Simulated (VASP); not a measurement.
Input of a VASP 6.6.1 run:

Contents of INCAR:

```
SYSTEM = BiB2As
  PREC = Accurate
  ENCUT = 520
  EDIFF = 1E-8
  ISMEAR = 0
  SIGMA = 0.01
  LREAL = .False.
  LASPH = .True.
  NELM = 100
  ALGO = Normal
  ISIF = 2
  LWAVE = .False.
  LCHARG = .False.
  METAGGA = R2SCAN
  LMIXTAU = .True.
  LCALCEPS = .True.
```

KPOINTS

```
regular mesh
0
Gamma
  6 6 4
  0 0 0
```

POSCAR

```
BiB2As
1.0
    3.6143511451      0.0000000000      0.0000000000
    0.0000000000      3.6143511451      0.0000000000
    0.0000000000      0.0000000000      5.1733838256
As B Bi
1 2 1
Direct
    0.0000000000      0.0000000000      0.0000000000
    0.0000000000      0.5000000000      0.7807602850
    0.5000000000      0.0000000000      0.2192397150
    0.5000000000      0.5000000000      0.5000000000
```

Potentials or basis: VASP PAW PBE potentials, release 64 (As, B, Bi_d).

Command:

```console
$ cat potpaw_PBE.64/As/POTCAR potpaw_PBE.64/B/POTCAR potpaw_PBE.64/Bi_d/POTCAR > POTCAR
$ mpirun -np 1 vasp_std > vasp.out
```

Q: What does it give for the electronic dielectric tensor (diagonal)?

A: 11.67, 11.67, 12.04.

Q: What does it give for the Born charges (mean of the diagonal)?

A: As +0.42; B -0.83; Bi +1.25 e.

Q: What does it give for the band gap on the k mesh?

A: 0.49 eV (least direct gap 0.87 eV).

Dipole moments of the cell (e·Å, modulo the quantum; the electronic one includes what the last applied field induces): ionic -32.529, -32.529, -38.800; electronic -3.614, 3.614, 5.215

Caveat: the gap is small at this level, so the dielectric constant is sensitive to it; spin-orbit coupling is left out, which moves the levels of the heavy elements. A k mesh can miss the band edges.

Run time: the VASP run behind this (4 atoms in its input) took 27 min of wall time on one MPI rank of Intel Xeon 6975P-C (Granite Rapids). The host was shared, so the time is rough.

A closer look at the VASP input:

The output of the VASP run above holds a warning:

```
One or more components of EFIELD_PEAD are too large for comfort. In
all probability, you are too near to the onset of Zener tunneling.
Possible SOLUTIONS:
) Choose a smaller electric field.
) Use a less dense grid of k-points.
```

The finite field is too strong for this gap and k mesh. Near the onset of Zener tunnelling the polarised state is no longer stable, and the response needn't be linear. A weaker field also needs a tight EDIFF, as the signal shrinks with it.

The run was repeated with this line in the INCAR, and nothing else changed:

```
EFIELD_PEAD = 0.002 0.002 0.002
```

The warning no longer appears.

|  | first run | second run |
| --- | --- | --- |
| electronic dielectric constant, mean of the diagonal | 11.79 | 11.70 |
| largest Born charge in size, mean of the diagonal (e) | 1.25 | 1.25 |

Here the values hardly move, which could only be known by checking.

Both runs used VASP 6.6.1, the later one in a build with local bug fixes. The second took 25 min on one core of an Intel Xeon Platinum 8375C, on a shared host.
